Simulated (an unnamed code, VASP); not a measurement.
**ZnAg (Ag-Zn stack, (111) layers): VASP beside the unnamed code**

One calculation is typed for both programs; each brings its own data sets. How far apart do they land? Of the first pair: The structure shown is the end of the unnamed-code relaxation below.

Method: plane waves, with VASP 6.6.1 beside it; PBEsol, in the unnamed code.

## (1) The structure

The cell holds 2 atoms: 1 Ag and 1 Zn. Cell: a = 2.700 Å, b = 2.700 Å, c = 28.333 Å, α = 90.0°, β = 90.0°, γ = 120.0°. It derives from ZnAg. Vacuum lies along c.

## (2) the unnamed code: relaxation, PBEsol

The unnamed code runs on its PAW soft_1 files.

This run makes the geometry at which the two programs are then compared.

input.yaml

```yaml
crystal:
  lattice:
    - [2.7001629868, 0.0, 0.0]
    - [-1.3500814934, 2.3384097409, 0.0]
    - [0.0, 0.0, 28.3331198725]
  atoms:
    - { symbol: Ag, position: [0.0, 0.0, 0.1916826435] }
    - { symbol: Zn, position: [0.3333333333, 0.6666666667, 0.2765524136] }
  periodic: [true, true, false]
kpoints:
  mp_grid: { grid: [12, 12, 1] }
hamiltonian:
  xc: pbesol
  pseudopotentials: { kind: paw, paw: { folder: soft_1 }, xc_functional: pbe }
scf:
  occupations: { method: methfessel_paxton, width: 0.2 }
output:
  forces: true
  stress: true
  eigenvalues: true
relax:
  adjacent_minimum: "off"
  f_tol: 0.001
  max_steps: 60
  cell: { stress_2d_tol: 0.002 }
```

Started as:

```sh
$ dft run input.yaml --threads 4 --pin off --max-ram 20480MiB --backend cpu --events-out ev --progress --plain --runs-dir out
```

Some long numbers in the logs are rounded to 6 decimals here.

The program printed:

```text
Engine: dft, aarch64-unknown-linux-gnu
Pseudopotentials: kind: paw
Pseudopotential: Ag, paw, valence charge 19, recommended cutoff 420 eV (normal), soft_1/Ag.paw
Pseudopotential: Zn, paw, valence charge 12, recommended cutoff 420 eV (normal), soft_1/Zn.paw
Functional definition: PBEsol
  exchange = pbesol_x
  correlation = pbesol_c
Crystal: 2 atoms, lattice volume = 178.898 Å³
Basis set: ecut = 420 eV, 3533 PW (Γ), exchange–correlation on 40×40×384 points (8 copies of the dense FFT grid, shifted against one another)
Bands: 20, of which v1, the nominal top of the filled ones, is band 16 counted from 1 (15 counted from 0)
Symmetry: 6 space group operations
Space group: P3m1 (ITA 156), of the structure as read, at distance tolerance 5.6e-5 Å
k-points: 19 of 144 (time reversal used)
Non-local potential: Ag, projectors of the file, l = 0: 3, l = 1: 2, l = 2: 2, l = 3: 1
Non-local potential: Zn, projectors of the file, l = 0: 2, l = 1: 2, l = 2: 3, l = 3: 1
PAW form: soft (Blöchl's): semilocal exchange-correlation on the pseudo side does not see the compensation charge
PAW frozen core: Ag, regenerated for the run's functional, and the local potential with it (the file was generated under x = pbe(κ = 0.804, μ = 0.219515), c = pbe(β = 0.066725))
PAW frozen core: Zn, regenerated for the run's functional, and the local potential with it (the file was generated under x = pbe(κ = 0.804, μ = 0.219515), c = pbe(β = 0.066725))
PAW one-centre angular grid: Ag, 590 points (default); XC on 64 Gauss nodes
PAW one-centre angular grid: Zn, 590 points (default); XC on 64 Gauss nodes
Initial density: superposition of atomic densities (neutral atoms: chi_scale 0, normalization atom)
Initial wavefunctions: pseudopotential atomic-orbital guess
Functional: x = pbesol(κ = 0.804, μ = 0.123457), c = pbesol(β = 0.046)
SCF iter   1: F=—  HF=-10802.840948 eV  |F-HF|=—  |Δ(HF+E_count)|=         —  Δρ=2.85e-2  dr2=1.46e0  ethr=3.10e-3  ⟨swp⟩=12.6  Hψ=3167  notcnv=0
preconditioner: auto → LDOS  [metal: Δε(μ)=0.100 eV  Ē_g=9.970 eV  σ=0.200 eV  W_gap=0.41  n_scr=18 (ndim 8)  ℏωp=13.3 eV  f_vac=0.768  D(μ)=1.76/eV (n_scr^D=12)  β→1.0]
SCF iter   2: F=—  HF=-10802.975946 eV  |F-HF|=—  |Δ(HF+E_count)|=   1.35e-1  S|Δr|=    0.00e0  Δρ=3.84e-2  dr2=1.59e0  ethr=3.10e-3  ⟨swp⟩=3.4  Hψ=1171  notcnv=0  defer=5
SCF iter   3: F=—  HF=-10802.443554 eV  |F-HF|=—  |Δ(HF+E_count)|=   5.32e-1  S|Δr|=    0.00e0  Δρ=5.99e-3  dr2=4.54e-2  ethr=3.10e-3  ⟨swp⟩=2.9  Hψ=1018  notcnv=0  defer=5
SCF iter   4: F=—  HF=-10802.447220 eV  |F-HF|=—  |Δ(HF+E_count)|=   3.67e-3  S|Δr|=    0.00e0  Δρ=3.30e-3  dr2=1.52e-2  ethr=1.46e-4  ⟨swp⟩=3.2  Hψ=1032  notcnv=0  defer=5
SCF iter   5: F=—  HF=-10802.445225 eV  |F-HF|=—  |Δ(HF+E_count)|=   1.99e-3  S|Δr|=    0.00e0  Δρ=6.23e-4  dr2=1.85e-3  ethr=4.89e-5  ⟨swp⟩=2.8  Hψ=744  notcnv=0  defer=5
SCF iter   6: F=—  HF=-10802.445473 eV  |F-HF|=—  |Δ(HF+E_count)|=   2.48e-4  S|Δr|=    0.00e0  Δρ=2.70e-4  dr2=9.12e-4  ethr=5.97e-6  ⟨swp⟩=2.8  Hψ=752  notcnv=0  defer=5
SCF iter   7: F=—  HF=-10802.445491 eV  |F-HF|=—  |Δ(HF+E_count)|=   1.80e-5  S|Δr|=    0.00e0  Δρ=1.55e-4  dr2=1.97e-4  ethr=2.94e-6  ⟨swp⟩=1.5  Hψ=427  notcnv=0  defer=5
SCF iter   8: F=—  HF=-10802.445486 eV  |F-HF|=—  |Δ(HF+E_count)|=   5.83e-6  S|Δr|=    0.00e0  Δρ=5.81e-5  dr2=7.36e-6  ethr=6.35e-7  ⟨swp⟩=2.5  Hψ=609  notcnv=0  defer=5
SCF iter   9: F=—  HF=-10802.445540 eV  |F-HF|=—  |Δ(HF+E_count)|=   5.47e-5  S|Δr|=    0.00e0  Δρ=2.35e-5  dr2=2.71e-6  ethr=2.37e-8  ⟨swp⟩=3.4  Hψ=861  notcnv=0  defer=5
iter 10 did not close the SCF: its close was put off until two iterations running show no level that it waits for move by more than its bar (scf_convergence_deferred on its scf_iter line)
[...]
SCF 1 converged in 12 iterations: F = -10802.445540 eV  dr2 = 3.33e-10
  greatest PAW one-centre occupation: 1.001 electrons in one spin orbital (limit 2), on the Ag atom at site 0 (counted from 0), in its partial waves of l = 0
[...]
preconditioner: auto → LDOS  [metal: Δε(μ)=0.033 eV  Ē_g=10.519 eV  σ=0.200 eV  W_gap=0.14  n_scr=18 (ndim 8)  ℏωp=13.3 eV  f_vac=0.770  D(μ)=2.27/eV (n_scr^D=12)  β→1.0]
[...]
SCF 2 converged in 10 iterations: F = -10802.445540 eV  dr2 = 5.29e-14
relax step   2: F+E_penalty+E_count = -10802.44553965 eV  Δ(F+E_penalty+E_count) = +6.062e-7 eV  max|allowed force component| = 3.765e-5 eV/Å  Δτ_max = 0.0003 Å  P = -0.002 N/m  Ω = 178.906 Å³  energy of the carried Pulay correction = -9.815e-7 eV  fix = [c, alpha, beta]  reactions: c -0.000 N/m  (10 SCF iters, dr2 threshold 8.38e-11 eV, accepted)
Initial wavefunctions: pseudopotential atomic-orbital guess (no wavefunctions were taken with the density)
[...]
eigensolver tolerance schedule: the retry pair's looser diagonalisation over-reported the residual by 32187.80 of it (diagonalisation noise at an unbounded share of the residual, at the tolerance the schedule requests for it); recorded, not acted on — ethr = c·dr2/N_el stays at c = 1.0e-1
SCF iter   2: F=—  HF=-10802.445540 eV  |F-HF|=—  |Δ(HF+E_count)|=   5.20e-5  S|Δr|=    0.00e0  Δρ=4.28e-6  dr2=2.00e-8  ethr=3.74e-11  ⟨swp⟩=7.1  Hψ=1877  notcnv=0
SCF iter   3: F=—  HF=-10802.445540 eV  |F-HF|=—  |Δ(HF+E_count)|=   2.26e-9  S|Δr|=    0.00e0  Δρ=1.25e-6  dr2=3.40e-9  ethr=3.74e-11  ⟨swp⟩=2.3  Hψ=639  notcnv=0
SCF iter   4: F=—  HF=-10802.445540 eV  |F-HF|=—  |Δ(HF+E_count)|=   2.55e-9  S|Δr|=    0.00e0  Δρ=9.91e-7  dr2=1.39e-9  ethr=1.10e-11  ⟨swp⟩=2.8  Hψ=681  notcnv=0
SCF iter   5: F=—  HF=-10802.445540 eV  |F-HF|=—  |Δ(HF+E_count)|=  1.16e-10  S|Δr|=    0.00e0  Δρ=5.07e-7  dr2=6.31e-10  ethr=4.47e-12  ⟨swp⟩=2.8  Hψ=609  notcnv=0
SCF iter   6: F=—  HF=-10802.445540 eV  |F-HF|=—  |Δ(HF+E_count)|=  2.91e-11  S|Δr|=    0.00e0  Δρ=4.11e-7  dr2=4.33e-10  ethr=2.03e-12  ⟨swp⟩=1.5  Hψ=420  notcnv=0
SCF iter   7: F=—  HF=-10802.445540 eV  |F-HF|=—  |Δ(HF+E_count)|=  8.00e-11  S|Δr|=    0.00e0  Δρ=3.19e-7  dr2=2.70e-10  ethr=1.40e-12  ⟨swp⟩=1.5  Hψ=436  notcnv=0
SCF iter   8: F=—  HF=-10802.445540 eV  |F-HF|=—  |Δ(HF+E_count)|=  1.82e-11  S|Δr|=    0.00e0  Δρ=2.60e-7  dr2=1.75e-10  ethr=8.72e-13 (applied; sched 1.00e-12)  ⟨swp⟩=1.5  Hψ=422  notcnv=0
SCF iter   9: F=—  HF=-10802.445540 eV  |F-HF|=—  |Δ(HF+E_count)|=  7.28e-12  S|Δr|=    0.00e0  Δρ=1.45e-7  dr2=6.40e-11  ethr=5.65e-13 (applied; sched 1.00e-12)  ⟨swp⟩=2.1  Hψ=577  notcnv=0
SCF iter  10: F=—  HF=-10802.445540 eV  |F-HF|=—  |Δ(HF+E_count)|=  1.09e-11  S|Δr|=    0.00e0  Δρ=2.27e-8  dr2=7.71e-13  ethr=2.07e-13 (applied; sched 1.00e-12)  ⟨swp⟩=2.5  Hψ=654  notcnv=0
SCF iter  11: F=-10802.445540 eV  HF=-10802.445540 eV  |F-HF|=6.73e-11  |Δ(HF+E_count)|=  2.36e-11  S|Δr|=    0.00e0  Δρ=4.76e-9  dr2=8.43e-14  ethr=1.00e-12  ⟨swp⟩=8.2  Hψ=2826  notcnv=0
SCF 3 converged in 11 iterations: F = -10802.445540 eV  dr2 = 8.43e-14
relax step   3: F+E_penalty+E_count = -10802.44553965 eV  Δ(F+E_penalty+E_count) = -8.004e-11 eV  max|allowed force component| = 3.777e-5 eV/Å  Δτ_max = 0.0000 Å  P = -0.002 N/m  Ω = 178.906 Å³  fix = [c, alpha, beta]  reactions: c -0.000 N/m  stress off target by 1.64e-3 N/m on what of the cell is left free  SCF on the basis re-selected at this cell (its energy is not comparable with the rows above)  (11 SCF iters)
basis re-selected at this cell: Δ(F+E_penalty+E_count) = -8.004e-11 eV, ΔP = -0.000 N/m vs the last step (what re-selecting the basis moved, of the pressure what is left beyond the Pulay correction that the steps carried, after the strain that the cell walked since its last selection, with what the two solves' SCF thresholds leave and, on support functions, any second-order correction that the steps lacked; it is no  [...]
SCF converged after 11 iterations
Stability not checked: this state was not tested for a lower state beside it, because cold or Methfessel-Paxton smearing, or corrected tetrahedra, fill the levels in a way that the test cannot read (fill_not_monotonic; see scf.lower_state_search)
Free energy (F): -10802.445540 eV
Harris-Foulkes:  -10802.445540 eV  (|F-HF|=6.73e-11)
Internal energy: -10802.433601 eV  (E = F + TS)
E sigma→0 (E₀):  -10802.442555 eV
Entropy (-TS):   -0.011939 eV (-5.970 meV/atom)
Fermi energy:    -4.509038 eV
--- Per-component energies (eV) ---
  E_band       = -785.531232
  E_kinetic    = 615.071989
  E_local      = -81956.915340  (includes V_loc(G=0)·N_el)
  E_nonlocal   = 853.221950
  E_hartree    = 40435.941353
  E_xc         = -235.272962
  E_vxc        = -251.489044  (∫ρ·V_xc dr)
  E_paw        = -5746.382801  (= ΣΔE_a)
  E_vpaw       = -917.303653  (= ΣTr[D̂ρ^β])
  E_aug_tail   = 0.000116  (compensation charges beyond the density's cutoff)
  E_ewald      = 35230.781999
  E_core_change = 1.120096  (= ΣΔE_core)
  E_smearing   = -0.011939  (= −TS)
  E_closure    = 0.000000  (closes the sum)
  Σ components = -10802.445540   (vs F -10802.445540, Δ=0.00e0)
--- Forces (eV/Å), atoms counted from 1 ---
  atom   1  Ag     0.00000000     0.00000000    -0.00003780
  atom   2  Zn    -0.00000000    -0.00000000     0.00003775
  max |Σ_I F_I| component: 5.39e-8 eV/Å
--- 2D stress c σ (N/m, compression-positive) ---
       -0.001639      -0.000000       0.000000
       -0.000000      -0.001639       0.000000
        0.000000       0.000000      -0.000000
  P = ½ c Tr σ = -0.0016 N/m
--- Band table (eV; the first three rows and the last of 19) ---
  k-point 0: bands = [... 12 lower, -9.3625, -8.1232, -7.8603, -7.8603, -5.1717, -0.8991 (-0.9009°), -0.0472, 0.4464]
  k-point 1: bands = [... 12 lower, -9.2274, -8.1147, -7.9575, -7.8887, -4.8093, -0.7141 (-0.7158°), 0.1396, 0.6406]
  k-point 2: bands = [... 12 lower, -8.8440, -8.5568, -7.9657, -7.5538, -3.9236, -0.1620 (-0.1634°), 0.7003, 1.2205]
  k-point 18: bands = [... 12 lower, -9.2845, -8.3709, -2.5742, -2.3629, -2.1520, 1.2748, 1.9846, 2.4013]
  ° read free of the cell's end (the report's vacuum.weakly_bound_levels)
--- Relaxed structure (2 steps of the walk, 2 accepted, 1 SCFs on fresh bases) ---
  F+E_penalty+E_count = -10802.44553965 eV   max|allowed force component| = 3.777e-5 eV/Å   (the final SCF, on the basis selected at the relaxed cell)
  cell:  # Å, volume = 178.9055 Å³
    - [2.700221, 0, 0]
    - [-1.350111, 2.338460, 0]
    - [0, 0, 28.3331198725]
  atoms:
    - { symbol: Ag, position: [0, -3.700743415524894e-17, 0.191673] }
    - { symbol: Zn, position: [0.333333, 0.666667, 0.276562] }
```

Run time: 8.9 s. Hardware: 4 threads of Arm Neoverse V1, shared host; peak memory 0.48 GiB.

## (3) VASP: single point, PBEsol, relaxed cell, pair 1

The same cell, functional, mesh and smearing now go to VASP, with its own data sets.

Lines of VASP's logs that name or quote its potential files are left out.

INCAR

```
SYSTEM = ZnAg
PREC = Accurate
ENCUT = 400
EDIFF = 1E-06
NELM = 120
ISMEAR = 1
SIGMA = 0.2
LREAL = .FALSE.
ALGO = Normal
GGA = PS
NBANDS = 17
LASPH = .TRUE.
LORBIT = 11
LWAVE = .FALSE.
LCHARG = .FALSE.
ISIF = 2
LDIPOL = .TRUE.
IDIPOL = 3
DIPOL = 0.5 0.5 0.234
LVHAR = .TRUE.
GGA_COMPAT = .FALSE.
NELMDL = -8
KPAR = 2
```

POSCAR

```
ZnAg
1.0
    2.7002214964      0.0000000000      0.0000000000
   -1.3501107482      2.3384604117      0.0000000000
    0.0000000000      0.0000000000     28.3331198725
Ag Zn
1 1
Direct
    0.0000000000      0.0000000000      0.1916725709
    0.3333333333      0.6666666667      0.2765624862
```

KPOINTS

```
Automatic mesh
0
Gamma
12 12 1
0 0 0
```

PAW data sets: Ag and Zn (PBE family, release 64).

Started as:

```sh
$ mpirun -np 2 vasp_std
```

The program printed:

```text
[banner, memory and clock lines left out]
running    2 mpi-ranks, on    1 nodes
 distrk:  each k-point on    1 cores,    2 groups
 distr:  one band on    1 cores,    1 groups

 POSCAR found type information on POSCAR AgZn
 POSCAR found :  2 types and       2 ions
|                                                                             |
|               ----> ADVICE to this user running VASP <----                  |
|                                                                             |
|     You enforced a specific xc type in the INCAR file but a different       |
|     [... a line on the potential file left out ...]
|     I HOPE YOU KNOW WHAT YOU ARE DOING!                                     |
|                                                                             |

 LDA part: xc-table for (Slater+PW92), standard interpolation
 POSCAR, INCAR and KPOINTS ok, starting setup
 FFT: planning ... GRIDC
 FFT: planning ... GRID_SOFT
 FFT: planning ... GRID
 WAVECAR not read
 entering main loop
       N       E                     dE             d eps       ncg     rms          rms(c)
DAV:   1     0.113552484964E+03    0.11355E+03   -0.80913E+03   646   0.878E+02
DAV:   2    -0.486517213712E+00   -0.11404E+03   -0.11101E+03   799   0.223E+02
DAV:   3    -0.452800078065E+01   -0.40415E+01   -0.40333E+01   773   0.591E+01
DAV:   4    -0.455740770887E+01   -0.29407E-01   -0.29403E-01   788   0.458E+00
DAV:   5    -0.455790970199E+01   -0.50199E-03   -0.50196E-03   830   0.474E-01
DAV:   6    -0.455792398188E+01   -0.14280E-04   -0.14280E-04   857   0.656E-02
DAV:   7    -0.455792420921E+01   -0.22734E-06   -0.22744E-06   716   0.683E-03
DAV:   8    -0.455792422215E+01   -0.12943E-07   -0.12510E-07   574   0.186E-03    0.636E+00
DAV:   9    -0.415955824482E+01    0.39837E+00   -0.17133E+00   776   0.213E+01    0.407E+00
DAV:  10    -0.414231354728E+01    0.17245E-01   -0.89470E-02   751   0.436E+00    0.201E+00
DAV:  11    -0.414113440679E+01    0.11791E-02   -0.44880E-02   775   0.369E+00    0.310E-01
DAV:  12    -0.413770921412E+01    0.34252E-02   -0.60816E-02   853   0.297E+00    0.193E-01
DAV:  13    -0.413579590426E+01    0.19133E-02   -0.88752E-03   836   0.113E+00    0.339E-02
DAV:  14    -0.413577193233E+01    0.23972E-04   -0.46715E-04   754   0.140E-01    0.173E-02
[...]
DAV:  18    -0.413579497418E+01   -0.40336E-04   -0.83660E-06   619   0.131E-02    0.161E-03
DAV:  19    -0.413581940602E+01   -0.24432E-04   -0.20368E-06   576   0.402E-03    0.108E-03
DAV:  20    -0.413582817652E+01   -0.87705E-05   -0.38920E-07   585   0.228E-03    0.604E-04
DAV:  21    -0.413583685061E+01   -0.86741E-05   -0.76899E-07   563   0.183E-03    0.286E-04
DAV:  22    -0.413584002902E+01   -0.31784E-05   -0.68282E-08   585   0.134E-03    0.219E-04
DAV:  23    -0.413584149086E+01   -0.14618E-05   -0.39313E-08   560   0.839E-04    0.995E-05
DAV:  24    -0.413584252562E+01   -0.10348E-05   -0.30339E-08   559   0.463E-04    0.559E-05
DAV:  25    -0.413584284245E+01   -0.31683E-06   -0.75489E-09   537   0.315E-04
   1 F= -.41358428E+01 E0= -.41318614E+01  d E =-.119442E-01
```

Parts of OUTCAR (step 3):

```text
ion  position               nearest neighbor table
   1  0.000  0.000  0.192-   2 2.87   2 2.87   2 2.87
   2  0.333  0.667  0.277-   1 2.87   1 2.87   1 2.87

  LATTYP: Found a hexagonal cell.
 ALAT       =     2.7002214964
 C/A-ratio  =    10.4928873095

 Subroutine GETGRP returns: Found  6 space group operations
 (whereof  6 operations were pure point group operations)

The static configuration has the point symmetry C_3v.

 Found     19 irreducible k-points:

   k-points           NKPTS =     19   k-points in BZ     NKDIM =     19   number of bands    NBANDS=     17

   dimension x,y,z NGX =    18 NGY =   18 NGZ =  192
   dimension x,y,z NGXF=    36 NGYF=   36 NGZF=  384

   ENCUT  =  400.0 eV  29.40 Ry    5.42 a.u.   4.40  4.40 46.20*2*pi/ulx,y,z

   NELECT =      23.0000    total number of electrons

 k-points in reciprocal lattice and weights: Automatic mesh
   0.00000000  0.00000000  0.00000000       0.007
   0.08333333  0.00000000  0.00000000       0.042
   0.16666667  0.00000000  0.00000000       0.042
   0.25000000  0.00000000  0.00000000       0.042
   0.33333333 -0.00000000  0.00000000       0.042
   0.41666667  0.00000000  0.00000000       0.042
   0.50000000  0.00000000  0.00000000       0.021
   0.08333333  0.08333333  0.00000000       0.042
   0.16666667  0.08333333  0.00000000       0.083
[...]
0.33333333  0.25000000  0.00000000       0.083
   0.33333333  0.33333333  0.00000000       0.014

 dipolmoment           0.000000      0.000000     -0.014453 electrons x Angstroem

 average (electrostatic) potential at core
       1 -81.7541       2 -42.1034

 E-fermi :  -2.6376

 k-point     1 :       0.0000    0.0000    0.0000
  band No.  band energies     occupation
    ...
      9      -7.5069      2.00000
     10      -6.2543      2.00000
     11      -6.0123      2.00000
     12      -6.0123      2.00000
     13      -3.2949      2.00003
     14       0.9690     -0.00000
     15       1.7242      0.00000
     16       2.0357      0.00000
     17       2.2463      0.00000

 k-point     2 :       0.0833    0.0000    0.0000
  band No.  band energies     occupation
    ...
      9      -7.3726      2.00000
     10      -6.2615      2.00000
     11      -6.0918      2.00000
     12      -6.0405      2.00000
     13      -2.9341      2.05687
     14       1.1544     -0.00000
     15       1.9116      0.00000
     16       2.2293      0.00000
     17       2.4348      0.00000

 k-point     3 :       0.1667    0.0000    0.0000
  band No.  band energies     occupation
    ...
      8      -7.6992      2.00000
      9      -6.9916      2.00000
     10      -6.7035      2.00000
     11      -6.1172      2.00000
     12      -5.6843      2.00000
     13      -2.0501     -0.00026
     14       1.7076      0.00000
     15       2.4746      0.00000
     16       2.8081      0.00000
     17       3.0008      0.00000

  Total       -0.0998488     -0.0998488     -0.0889996      0.0000000      0.0000000      0.0000000
  in kB       -0.8941898     -0.8941898     -0.7970304      0.0000000      0.0000000      0.0000000
  external PRESSURE =      -0.8618033 kB  Pullay stress =       0.0000000 kB

  energy-cutoff  :      400.00
  volume of cell :      178.91
      direct lattice vectors                 reciprocal lattice vectors
     2.700221496  0.000000000  0.000000000     0.370339989  0.213815892  0.000000000
    -1.350110748  2.338460412  0.000000000     0.000000000  0.427631785  0.000000000
     0.000000000  0.000000000 28.333119872     0.000000000  0.000000000  0.035294384

 POSITION                                       TOTAL-FORCE (eV/Angst)
 -----------------------------------------------------------------------------------
      0.00000      0.00000      5.43068         0.000000      0.000000     -0.007788
     -0.00000      1.55897      7.83588        -0.000000     -0.000000      0.007788
 -----------------------------------------------------------------------------------
    total drift:                                0.000000     -0.000000      0.002784

  FREE ENERGIE OF THE ION-ELECTRON SYSTEM (eV)
  ---------------------------------------------------
  free  energy   TOTEN  =        -4.1358428425 eV

  energy  without entropy=       -4.1238986458  energy(sigma->0) =       -4.13186144

 vacuum level on the upper side and lower side of the slab         1.663         2.077

 total charge
# of ion       s       p       d       tot
------------------------------------------
    1        0.490   0.309   9.154   9.952
    2        0.607   0.377   9.722  10.706
--------------------------------------------------
tot          1.097   0.686  18.876  20.659

[... 3 further parts left out ...]
```

The run ends at a pressure of -0.09 GPa, with forces up to 0.0078 eV/Å.

## (4) Comparison

Known differences besides the potentials themselves: the unnamed code cuts the interaction across the vacuum, VASP repeats the sheet with a dipole correction (LDIPOL); the data sets hold 31 valence electrons in the unnamed code (on its PAW soft_1 files) and 23 in VASP; the cutoff is 420 eV in the unnamed code and 400 eV in VASP; the unnamed code makes its cores anew for this functional, VASP keeps those of its PBE data sets. Total energies have different zeros and are not compared.

The largest component of a force difference here is 8 meV/Å. Where the cell holds vacuum, a pressure given here is an average over it and none of the material.

[end of part 1 of 2]

[Lines on the potential files, build, host, timing and source positions are cut from VASP's logs without a mark.]

[Logs are printed without paths, hosts, clocks, repeated set-up lines and the standing remarks that a program may print on its own settings, such as how far it seeks lower states.]

[Hosts, paths, dates, database ids (printed as entryN), source tags and the programs' standing remarks are cut or masked in the printed files.]
